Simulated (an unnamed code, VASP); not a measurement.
Two plane-wave programs on MgO

```
Mg O
1.0
     0.00000    2.13515    2.13515
     2.13515    0.00000    2.13515
     2.13515    2.13515    0.00000
Mg O
1 1
Direct
  0.00000 0.00000 0.00000
  0.50000 0.50000 0.50000
```

Alike in both runs: task single point; functional LDA; k mesh 6 × 6 × 6; occupations gaussian, width 0.05 eV; no spin polarisation.

```csv
,VASP,unnamed code
version,VASP 6.6.1,unnamed code
potentials or method,"VASP PAW LDA potentials, release 64 (Mg_sv, O), cutoff 600 eV","scalar-relativistic, plane waves, PAW"
valence electrons in the cell,16,16
```

|  | VASP | unnamed code | unnamed code less VASP |
| --- | --- | --- | --- |
| gap on the k mesh at the Fermi level (eV) | 4.29 | 4.27 | -0.026 |
| least direct gap on the mesh (eV) | 4.29 | 4.27 | -0.026 |

LDA's correlation is that of Perdew and Zunger in VASP and of Perdew and Wang (1992) in the unnamed code.

The k mesh is coarse, so the values compare programs but aren't converged. Noted on VASP's run: the cutoff is short for stress, so the pressure is rough.

Follow-up:

There is a fault in the input of the VASP run above. ENCUT = 600 eV leaves little margin over the default cutoff (ENMAX) of the Mg_sv potential. An incomplete basis shows most in the stress, where it acts as a false pressure (Pulay stress), and so also in a relaxed cell. The usual choice for stresses is about 1.3 times the largest ENMAX.

So the calculation was run again with this line in the INCAR, and nothing else changed:

```
ENCUT = 650
```

|  | first run | second run |
| --- | --- | --- |
| pressure (GPa) | -11.45 | -11.79 |
| gap on the k mesh (eV) | 4.29 | 4.29 |

With the change the pressure falls by 0.34 GPa. As far as this setting goes, the second run's values are the better ones. The other settings and the input cell are as before, and weren't tested.

Both runs used VASP 6.6.1, the later one in a build with local bug fixes that don't change this comparison.

Launch commands:

- VASP: `mpirun -np 1 vasp_std > vasp.out`
- unnamed code: `dft run input.yaml --threads 1 --pin off --max-ram 2560MiB --backend cpu --events-out ev --progress --plain --runs-dir out`
